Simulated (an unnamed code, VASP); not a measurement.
# Ca2H3Br in two plane-wave programs, part 2 of 2

One calculation is typed for both programs; each brings its own data sets. How far apart do they land? The cell is taken from a series of runs on this material, whose earlier steps may have relaxed, scaled, displaced or heated it; both programs get it as it stands.

VASP 6.6.1 and the unnamed code.

So far: Starting point; the unnamed code: dielectric response, LDA.

## Step 3: VASP: dielectric response, LDA

Level of this step: LDA; plane waves and PAW (Ca_sv, H, Br) (VASP).

The same cell, functional (in two slightly different forms) and mesh now go to VASP, with its own data sets.

Lines of VASP's logs that name or quote its potential files are left out.

File INCAR:

```
SYSTEM = Ca2H3Br
PREC = Accurate
ENCUT = 400
EDIFF = 1E-08
NELM = 120
ISMEAR = 0
SIGMA = 0.01
LREAL = .FALSE.
ALGO = Normal
GGA = CA
NBANDS = 21
LORBIT = 11
LWAVE = .FALSE.
LCHARG = .FALSE.
ISIF = 2
LEPSILON = .TRUE.
LASPH = .TRUE.
GGA_COMPAT = .FALSE.
KPAR = 2
```

File POSCAR:

```
Ca2H3Br
1.0
    3.9029399857      0.0000000000      0.0000000000
   -1.9514699929      3.3800451771      0.0000000000
    0.0000000000      0.0000000000      6.8535335900
Ca H Br
2 3 1
Direct
    0.6666666667      0.3333333333      0.1857560800
    0.3333333333      0.6666666667      0.8142439200
    0.6666666667      0.3333333333      0.8504758300
    0.3333333333      0.6666666667      0.1495241700
    0.0000000000      0.0000000000      0.0000000000
    0.0000000000      0.0000000000      0.5000000000
```

File KPOINTS:

```
Automatic mesh
0
Gamma
6 6 4
0 0 0
```

The projector-augmented-wave data sets are Ca_sv, H and Br (LDA family, release 64).

Command:

```console
> mpirun -np 2 vasp_std
```

Numbers of over 12 decimals in the logs are rounded to 6 here.

The log of the run:

```text
[banner, memory and clock lines left out]
running    2 mpi-ranks, on    1 nodes
 distrk:  each k-point on    1 cores,    2 groups
 distr:  one band on    1 cores,    1 groups

 POSCAR found type information on POSCAR CaH Br
 POSCAR found :  3 types and       6 ions
 LDA part: xc-table for (Slater(with rela. corr.)+CA(PZ))
 , standard interpolation
 POSCAR, INCAR and KPOINTS ok, starting setup
 FFT: planning ... GRIDC
 FFT: planning ... GRID_SOFT
 FFT: planning ... GRID
 WAVECAR not read
 entering main loop
       N       E                     dE             d eps       ncg     rms          rms(c)
DAV:   1     0.206691126333E+03    0.20669E+03   -0.12397E+04  1008   0.108E+03
DAV:   2    -0.942097216553E+01   -0.21611E+03   -0.20985E+03  1143   0.325E+02
DAV:   3    -0.240158843569E+02   -0.14595E+02   -0.14516E+02  1691   0.690E+01
DAV:   4    -0.247130802834E+02   -0.69720E+00   -0.69622E+00  1515   0.139E+01
DAV:   5    -0.247347577297E+02   -0.21677E-01   -0.21677E-01  1564   0.178E+00    0.762E+00
DAV:   6    -0.235770403078E+02    0.11577E+01   -0.11628E+00  1239   0.659E+00    0.410E+00
DAV:   7    -0.231339867114E+02    0.44305E+00   -0.18794E+00  1235   0.753E+00    0.871E-01
DAV:   8    -0.231444076215E+02   -0.10421E-01   -0.26441E-01  1304   0.303E+00    0.457E-01
DAV:   9    -0.231422437919E+02    0.21638E-02   -0.11794E-02  1491   0.627E-01    0.178E-01
DAV:  10    -0.231414373079E+02    0.80648E-03   -0.58990E-03  1295   0.569E-01    0.982E-02
DAV:  11    -0.231413777725E+02    0.59535E-04   -0.63719E-04  1298   0.169E-01    0.211E-02
DAV:  12    -0.231413722900E+02    0.54825E-05   -0.53758E-05  1774   0.601E-02    0.764E-03
DAV:  13    -0.231413713431E+02    0.94694E-06   -0.68756E-06  1298   0.216E-02    0.205E-03
DAV:  14    -0.231413712904E+02    0.52678E-07   -0.76931E-07  1422   0.693E-03    0.870E-04
DAV:  15    -0.231413712777E+02    0.12680E-07   -0.16171E-07  1492   0.314E-03    0.240E-04
DAV:  16    -0.231413712779E+02   -0.19736E-09   -0.63254E-09   852   0.652E-04
   1 F= -.23141371E+02 E0= -.23141371E+02  d E =-.110491E-54
 Linear response reoptimize wavefunctions to high precision
DAV:   1    -0.231413712780E+02   -0.84128E-10   -0.26380E-09  1058   0.386E-04
DAV:   2    -0.231413712780E+02    0.36835E-10   -0.16053E-10   829   0.925E-05
 Linear response G [H, r] |phi>, progress :
  Direction:   1
       N       E                     dE             d eps       ncg     rms
RMM:   1    -0.107078897537E+03   -0.10708E+03    0.11913E+03  1767   0.206E+02
RMM:   2    -0.105677943044E+03    0.14010E+01   -0.40589E+01  1844   0.360E+01
RMM:   3    -0.107435933140E+03   -0.17580E+01   -0.10857E+01  2490   0.118E+01
RMM:   4    -0.107816920598E+03   -0.38099E+00   -0.28039E+00  2575   0.443E+00
RMM:   5    -0.107911502209E+03   -0.94582E-01   -0.71205E-01  2496   0.200E+00
RMM:   6    -0.107932157050E+03   -0.20655E-01   -0.17544E-01  2599   0.971E-01
RMM:   7    -0.107937672646E+03   -0.55156E-02   -0.71584E-02  2589   0.510E-01
RMM:   8    -0.107939318162E+03   -0.16455E-02   -0.11910E-02  2613   0.273E-01
RMM:   9    -0.107939895049E+03   -0.57689E-03   -0.10198E-02  2595   0.155E-01
RMM:  10    -0.107940135672E+03   -0.24062E-03   -0.37317E-03  2605   0.904E-02
RMM:  11    -0.107940230524E+03   -0.94852E-04   -0.46083E-03  2574   0.558E-02
RMM:  12    -0.107940291984E+03   -0.61461E-04    0.74541E-04  2524   0.356E-02
RMM:  13    -0.107940316094E+03   -0.24110E-04   -0.14957E-03  2471   0.235E-02
RMM:  14    -0.107940327328E+03   -0.11233E-04    0.44929E-04  2412   0.165E-02
RMM:  15    -0.107940335451E+03   -0.81235E-05   -0.85077E-04  2405   0.121E-02
RMM:  16    -0.107940335512E+03   -0.60744E-07    0.53332E-05  2357   0.950E-03
RMM:  17    -0.107940337865E+03   -0.23534E-05   -0.31671E-04  2336   0.780E-03
RMM:  18    -0.107940338050E+03   -0.18464E-06    0.62106E-06  2280   0.678E-03
RMM:  19    -0.107940338914E+03   -0.86417E-06   -0.22660E-04  2277   0.609E-03
RMM:  20    -0.107940338835E+03    0.79326E-07   -0.14199E-04  2251   0.568E-03
RMM:  21    -0.107940339828E+03   -0.99303E-06   -0.13930E-04  2224   0.540E-03
RMM:  22    -0.107940339253E+03    0.57454E-06   -0.13604E-04  2201   0.523E-03
RMM:  23    -0.107940339578E+03   -0.32515E-06   -0.78482E-05  2198   0.512E-03
RMM:  24    -0.107940337538E+03    0.20404E-05   -0.13362E-04  2200   0.505E-03
 Linear response G [H, r] |phi>, progress :
  Direction:   2
       N       E                     dE             d eps       ncg     rms
RMM:   1    -0.106994369538E+03   -0.10699E+03    0.11696E+03  1784   0.205E+02
RMM:   2    -0.105405804548E+03    0.15886E+01   -0.39994E+01  1823   0.363E+01
RMM:   3    -0.107116904689E+03   -0.17111E+01   -0.99860E+00  2462   0.117E+01
RMM:   5    -0.107548673715E+03   -0.88673E-01   -0.62635E-01  2526   0.190E+00
RMM:   6    -0.107566100472E+03   -0.17427E-01   -0.17703E-01  2611   0.941E-01
RMM:   7    -0.107570924254E+03   -0.48238E-02   -0.52575E-02  2591   0.494E-01
[...]
RMM:   8    -0.129819549050E+01   -0.49606E-05    0.22081E-04  2543   0.129E-02
RMM:   9    -0.129819607179E+01   -0.58129E-06   -0.47764E-04  2447   0.716E-03
RMM:  10    -0.129819654752E+01   -0.47573E-06    0.15124E-04  2404   0.405E-03
RMM:  11    -0.129819658588E+01   -0.38357E-07   -0.20209E-04  2371   0.251E-03
[...]
RMM:  21    -0.101496958466E+01    0.45896E-09   -0.29150E-07  1482   0.302E-04
 change of polarisation eV/A/(eV/A) component  3 :    -0.020    -0.011     2.030
 dielectric tensor                  component  3 :    -0.041    -0.021     5.063
 Linear response to external field, progress :
  Direction:   1
       N       E                     dE             d eps       ncg     rms          rms(c)
RMM:   1    -0.123437390196E+01   -0.12344E+01   -0.48921E+00  4121   0.654E+00
RMM:   2    -0.130366166976E+01   -0.69288E-01   -0.18148E-01  4142   0.163E+00    0.176E+00
RMM:   3    -0.126371343874E+01    0.39948E-01   -0.98703E-02  3832   0.168E+00    0.916E-01
RMM:   4    -0.130169722012E+01   -0.37984E-01   -0.70076E-02  4097   0.144E+00    0.187E-01
RMM:   5    -0.132014283254E+01   -0.18446E-01   -0.18041E-02  4581   0.596E-01    0.570E-02
RMM:   6    -0.132271427994E+01   -0.25714E-02   -0.45055E-03  4799   0.247E-01    0.562E-02
RMM:   7    -0.132322992765E+01   -0.51565E-03   -0.77530E-04  4619   0.113E-01    0.302E-02
RMM:   8    -0.132414439019E+01   -0.91446E-03   -0.20409E-04  4812   0.598E-02    0.612E-03
RMM:   9    -0.132420944224E+01   -0.65052E-04   -0.25909E-04  4928   0.291E-02    0.249E-03
RMM:  10    -0.132420773808E+01    0.17042E-05   -0.37498E-05  4890   0.152E-02    0.201E-03
RMM:  11    -0.132421234223E+01   -0.46042E-05   -0.77056E-05  5010   0.803E-03    0.138E-03
RMM:  12    -0.132421853702E+01   -0.61948E-05    0.61563E-06  4847   0.442E-03    0.696E-04
RMM:  13    -0.132422341893E+01   -0.48819E-05   -0.28887E-05  4858   0.269E-03    0.183E-04
RMM:  14    -0.132422722791E+01   -0.38090E-05    0.59176E-06  4673   0.179E-03    0.513E-04
RMM:  15    -0.132422302751E+01    0.42004E-05   -0.11692E-05  4700   0.128E-03    0.154E-04
RMM:  16    -0.132422299007E+01    0.37441E-07    0.31737E-06  4895   0.828E-04    0.192E-04
RMM:  17    -0.132422327236E+01   -0.28229E-06   -0.46621E-06  4172   0.596E-04    0.166E-04
RMM:  18    -0.132422388557E+01   -0.61321E-06    0.15934E-06  4049   0.531E-04    0.963E-05
RMM:  19    -0.132422451801E+01   -0.63244E-06   -0.15617E-06  3957   0.476E-04    0.350E-05
RMM:  20    -0.132422446404E+01    0.53978E-07    0.74173E-07  3263   0.398E-04    0.338E-05
RMM:  21    -0.132422444716E+01    0.16880E-07   -0.64956E-07  3220   0.377E-04    0.210E-05
RMM:  22    -0.132422440645E+01    0.40706E-07    0.43709E-07  3243   0.365E-04    0.870E-06
 change of polarisation eV/A/(eV/A) component  1 :     2.471    -0.312     0.012
 dielectric tensor                  component  1 :     5.945    -0.624     0.024
 Linear response to external field, progress :
  Direction:   2
       N       E                     dE             d eps       ncg     rms          rms(c)
RMM:   1    -0.123542177709E+01   -0.12354E+01   -0.49026E+00  4142   0.654E+00
RMM:   2    -0.130338477269E+01   -0.67963E-01   -0.17803E-01  4252   0.166E+00    0.176E+00
RMM:   3    -0.126356419919E+01    0.39821E-01   -0.98367E-02  3927   0.169E+00    0.916E-01
RMM:   4    -0.130157955248E+01   -0.38015E-01   -0.70079E-02  4146   0.144E+00    0.187E-01
RMM:   5    -0.132007119603E+01   -0.18492E-01   -0.18361E-02  4691   0.601E-01    0.567E-02
RMM:   6    -0.132277531930E+01   -0.27041E-02   -0.46827E-03  4960   0.253E-01    0.555E-02
RMM:   7    -0.132328042665E+01   -0.50511E-03   -0.77919E-04  4781   0.114E-01    0.309E-02
RMM:   8    -0.132412811697E+01   -0.84769E-03   -0.27125E-04  4992   0.598E-02    0.578E-03
RMM:   9    -0.132420936531E+01   -0.81248E-04   -0.17876E-04  5123   0.294E-02    0.218E-03
RMM:  10    -0.132420859847E+01    0.76684E-06   -0.70008E-05  5115   0.153E-02    0.175E-03
RMM:  11    -0.132421461401E+01   -0.60155E-05   -0.59496E-05  5124   0.807E-03    0.937E-04
RMM:  12    -0.132422033194E+01   -0.57179E-05   -0.65625E-06  5099   0.444E-03    0.456E-04
RMM:  13    -0.132422258008E+01   -0.22481E-05   -0.17246E-05  5153   0.262E-03    0.194E-04
RMM:  14    -0.132422566878E+01   -0.30887E-05    0.25902E-06  4876   0.170E-03    0.328E-04
[...]
RMM:  19    -0.132422411454E+01   -0.64193E-06   -0.89802E-07  3999   0.487E-04    0.534E-05
RMM:  20    -0.132422434036E+01   -0.22582E-06    0.73238E-07  3809   0.422E-04    0.351E-05
RMM:  21    -0.132422436836E+01   -0.28002E-07   -0.38241E-07  3350   0.388E-04    0.294E-05
RMM:  22    -0.132422439922E+01   -0.30860E-07    0.14457E-07  3337   0.376E-04    0.224E-05
RMM:  23    -0.132422437415E+01    0.25077E-07   -0.19846E-07  3297   0.369E-04    0.135E-05
RMM:  24    -0.132422438123E+01   -0.70784E-08    0.28458E-07  3220   0.364E-04    0.128E-05
RMM:  25    -0.132422436691E+01    0.14318E-07    0.17014E-07  3182   0.360E-04    0.110E-05
RMM:  26    -0.132422436072E+01    0.61859E-08    0.31541E-08  3170   0.359E-04    0.955E-06
 change of polarisation eV/A/(eV/A) component  2 :    -0.312     2.471     0.000
 dielectric tensor                  component  2 :    -0.624     5.945     0.000
 Linear response to external field, progress :
  Direction:   3
       N       E                     dE             d eps       ncg     rms          rms(c)
RMM:   1    -0.949834838807E+00   -0.94983E+00   -0.25085E+00  2107   0.637E+00
RMM:   2    -0.100471629563E+01   -0.54881E-01   -0.15184E-01  2094   0.159E+00    0.178E+00
RMM:   3    -0.935158786188E+00    0.69558E-01    0.47918E-03  1896   0.184E+00    0.932E-01
RMM:   4    -0.968814876393E+00   -0.33656E-01   -0.39278E-02  2100   0.154E+00    0.209E-01
RMM:   5    -0.988712187997E+00   -0.19897E-01   -0.24147E-02  2257   0.659E-01    0.483E-02
RMM:   6    -0.991952254068E+00   -0.32401E-02   -0.75743E-03  2449   0.285E-01    0.421E-02
RMM:   7    -0.992610919325E+00   -0.65867E-03   -0.23810E-03  2440   0.132E-01    0.300E-02
RMM:   8    -0.992622199740E+00   -0.11280E-04   -0.73552E-04  2521   0.633E-02    0.991E-03
RMM:   9    -0.992806459261E+00   -0.18426E-03   -0.48903E-04  2440   0.349E-02    0.136E-03
RMM:  10    -0.992749149571E+00    0.57310E-04   -0.29851E-04  2594   0.187E-02    0.300E-03
RMM:  11    -0.992748911839E+00    0.23773E-06   -0.23092E-04  2517   0.959E-03    0.272E-03
RMM:  12    -0.992740419516E+00    0.84923E-05   -0.91860E-05  2624   0.520E-03    0.290E-03
RMM:  13    -0.992741986637E+00   -0.15671E-05   -0.88851E-05  2550   0.284E-03    0.323E-03
 change of polarisation eV/A/(eV/A) component  3 :    -0.019    -0.012     1.829
 dielectric tensor                  component  3 :    -0.039    -0.023     4.661
 Born effective charges drift removed
```

OUTCAR, selected parts (step 3):

```text
ion  position               nearest neighbor table
   1  0.667  0.333  0.186-
   2  0.333  0.667  0.814-
   3  0.667  0.333  0.850-
   4  0.333  0.667  0.150-
   5  0.000  0.000  0.000-
   6  0.000  0.000  0.500-

  LATTYP: Found a hexagonal cell.
 ALAT       =     3.9029399857
 C/A-ratio  =     1.7559925633

 Subroutine GETGRP returns: Found 12 space group operations
 (whereof 12 operations were pure point group operations)

The static configuration has the point symmetry D_3d.

 Found     24 irreducible k-points:

   k-points           NKPTS =     24   k-points in BZ     NKDIM =     24   number of bands    NBANDS=     21

   dimension x,y,z NGX =    28 NGY =   28 NGZ =   48
   dimension x,y,z NGXF=    56 NGYF=   56 NGZF=   96

   ENCUT  =  400.0 eV  29.40 Ry    5.42 a.u.   6.36  6.36 11.18*2*pi/ulx,y,z

   NELECT =      30.0000    total number of electrons

 k-points in reciprocal lattice and weights: Automatic mesh
   0.00000000  0.00000000  0.00000000       0.007
   0.16666667  0.00000000  0.00000000       0.042
   0.33333333  0.00000000  0.00000000       0.042
   0.50000000  0.00000000  0.00000000       0.021
   0.16666667  0.16666667  0.00000000       0.042
   0.33333333  0.16666667  0.00000000       0.083
   0.33333333  0.33333333  0.00000000       0.014
   0.00000000  0.00000000  0.25000000       0.014
   0.16666667  0.00000000  0.25000000       0.042
[...]
0.33333333  0.16666667  0.50000000       0.083
   0.33333333  0.33333333  0.50000000       0.014

 average (electrostatic) potential at core
       1 -46.1087       2 -46.1087       3 -31.8414       4 -31.8414       5 -31.5395
       6 -69.7090

  Total       -2.2203538     -2.2203538     -2.3628243      0.0000000      0.0000000     -0.0000000
  in kB      -39.3462938    -39.3462938    -41.8709769      0.0000000      0.0000000     -0.0000000
  external PRESSURE =     -40.1878549 kB  Pullay stress =       0.0000000 kB

  energy-cutoff  :      400.00
  volume of cell :       90.41
      direct lattice vectors                 reciprocal lattice vectors
     3.902939986  0.000000000  0.000000000     0.256217109  0.147927017  0.000000000
    -1.951469993  3.380045177  0.000000000     0.000000000  0.295854034  0.000000000
     0.000000000  0.000000000  6.853533590     0.000000000  0.000000000  0.145910133

 POSITION                                       TOTAL-FORCE (eV/Angst)
 -----------------------------------------------------------------------------------
      1.95147      1.12668      1.27309        -0.000000     -0.000000     -0.015520
     -0.00000      2.25336      5.58045         0.000000      0.000000      0.015520
      1.95147      1.12668      5.82876         0.000000     -0.000000      0.057729
     -0.00000      2.25336      1.02477        -0.000000      0.000000     -0.057729
      0.00000      0.00000      0.00000        -0.000000      0.000000      0.000000
      0.00000      0.00000      3.42677        -0.000000      0.000000      0.000000
 -----------------------------------------------------------------------------------
    total drift:                                0.000000      0.000000      0.000000

 MACROSCOPIC STATIC DIELECTRIC TENSOR (including local field effects in DFT)
 ------------------------------------------------------
           5.944580    -0.000000    -0.000000
          -0.000000     5.944580     0.000000
          -0.000000     0.000000     4.661342
 ------------------------------------------------------

 PIEZOELECTRIC TENSOR (including local field effects)  for field in x, y, z        (C/m^2)
          XX          YY          ZZ          XY          YZ          ZX
  --------------------------------------------------------------------------------
  x     0.00000     0.00000     0.00000     0.00000     0.00000     0.00000
  y     0.00000     0.00000     0.00000     0.00000     0.00000     0.00000
  z     0.00000     0.00000     0.00000     0.00000     0.00000     0.00000

 BORN EFFECTIVE CHARGES (including local field effects) (in |e|, cummulative output)
 ---------------------------------------------------------------------------------
 ion    1
    1     2.45675    -0.00000    -0.00000
    2    -0.00000     2.45675     0.00000
    3     0.00000     0.00000     2.06377
 ion    2
    1     2.45675    -0.00000    -0.00000
    2    -0.00000     2.45675     0.00000
    3     0.00000     0.00000     2.06377
 ion    3
    1    -1.14381     0.00000     0.00000
    2     0.00000    -1.14381    -0.00000
    3    -0.00000     0.00000    -0.85645
 ion    4
    1    -1.14381     0.00000     0.00000
    2     0.00000    -1.14381    -0.00000
    3    -0.00000     0.00000    -0.85645
 ion    5
    1    -1.45828     0.00000     0.00000
    2     0.00000    -1.45828     0.00000
    3    -0.00000    -0.00000    -0.86538
 ion    6
    1    -1.16761     0.00000    -0.00000
    2     0.00000    -1.16761     0.00000
    3    -0.00000     0.00000    -1.54926
```

The dielectric response converges more slowly with the mesh than energies do, so tensor and charges may still move on a finer one.

## Step 4: Side by side

Known differences besides the potentials themselves: the two LDA forms differ slightly; fixed occupations in the unnamed code, narrow Gaussian smearing in VASP; VASP's response is taken on the typed mesh, the unnamed code refines its own for the field response alone; the cutoff is 420 eV in the unnamed code and 400 eV in VASP; VASP's log shows a relativistic correction to its local exchange, the unnamed code's none. Total energies have different zeros and are not compared.

Compared:

```csv
quantity,unnamed code,VASP,difference
ε∞ xx,5.51,5.94,-7.32 %
ε∞ yy,5.51,5.94,-7.32 %
ε∞ zz,4.61,4.66,-1.01 %
```

## Step 5: What came out

| Item | Value |
| --- | --- |
| difference in ε∞ xx (dielectric response, LDA) | -7.3 % |

**Reading.** The difference in ε∞ xx is -7.3 % (dielectric response, LDA), beyond the 5 % picked in this series as the mark of a large difference. What causes the difference of the dielectric response, LDA pair stays open here. How closely two codes agree says nothing of how well the functional describes the real material.

## A fault in the set-up: too coarse a k mesh for the dielectric tensor

The dielectric tensor of VASP's dielectric run in step 3 comes from a 6×6×4 mesh. It converges far more slowly with the k mesh than the energy does, because the transitions with the least energy weigh most and often lie in a small part of the zone. VASP doesn't warn of that, so only denser meshes can show it.

The rerun has a denser mesh.

KPOINTS:

```
Automatic mesh
0
Gamma
18 18 12
0 0 0
```

VASP rounds the bands to 24 for these ranks. The runs side by side:

| run | k mesh | ε∞ xx | ε∞ zz | Born charge xx of the first Ca (e) | Born charge xx of the first H (e) |
| --- | --- | --- | --- | --- | --- |
| first run | 6×6×4 | 5.945 | 4.661 | 2.457 | -1.144 |
| the same again | 6×6×4 | 5.945 | 4.661 | 2.457 | -1.144 |
| test | 9×9×6 | 5.600 | 4.620 | 2.382 | -1.103 |
| test | 12×12×8 | 5.541 | 4.616 | 2.371 | -1.097 |
| rerun | 18×18×12 | 5.525 | 4.616 | 2.369 | -1.096 |

The last two rows agree within 0.016 in ε∞ and 0.003 e, so these results are converged in this setting to about that. The first run was on 2 MPI ranks of Intel Xeon Platinum 8259CL at 2.50GHz (Skylake/Cascade Lake), shared host. The new runs used another build of VASP 6.6.1, on 16 MPI ranks of AMD EPYC (Zen 3) in a virtual machine, shared host.

ε∞ xx goes from 5.945 to 5.525 (-7.1 %) and the Born charge xx of the first Ca goes from 2.457 to 2.369 e (-3.6 %). These values supersede the first ones. Other numbers and conclusions above still rest on the first settings, and may be off too.

Beside the unnamed code, whose run is unchanged and keeps its own mesh (differences are the unnamed code less VASP):

| quantity | unnamed code | VASP, first | VASP, rerun | difference, first | difference, rerun |
| --- | --- | --- | --- | --- | --- |
| ε∞ xx | 5.510 | 5.945 | 5.525 | -0.435 | -0.015 |
| ε∞ zz | 4.614 | 4.661 | 4.616 | -0.047 | -0.001 |

The rerun lies closer to the unnamed code in every row, so VASP's set-up was at least part of the first difference there.

[Lines on the potential files, build, host, timing and source positions are cut from VASP's logs without a mark.]

[Logs are printed without paths, hosts, clocks, repeated set-up lines and the standing remarks that a program may print on its own settings, such as how far it seeks lower states.]

[Hosts, paths, dates, database ids (printed as entryN), source tags and the programs' standing remarks are cut or masked in the printed files.]
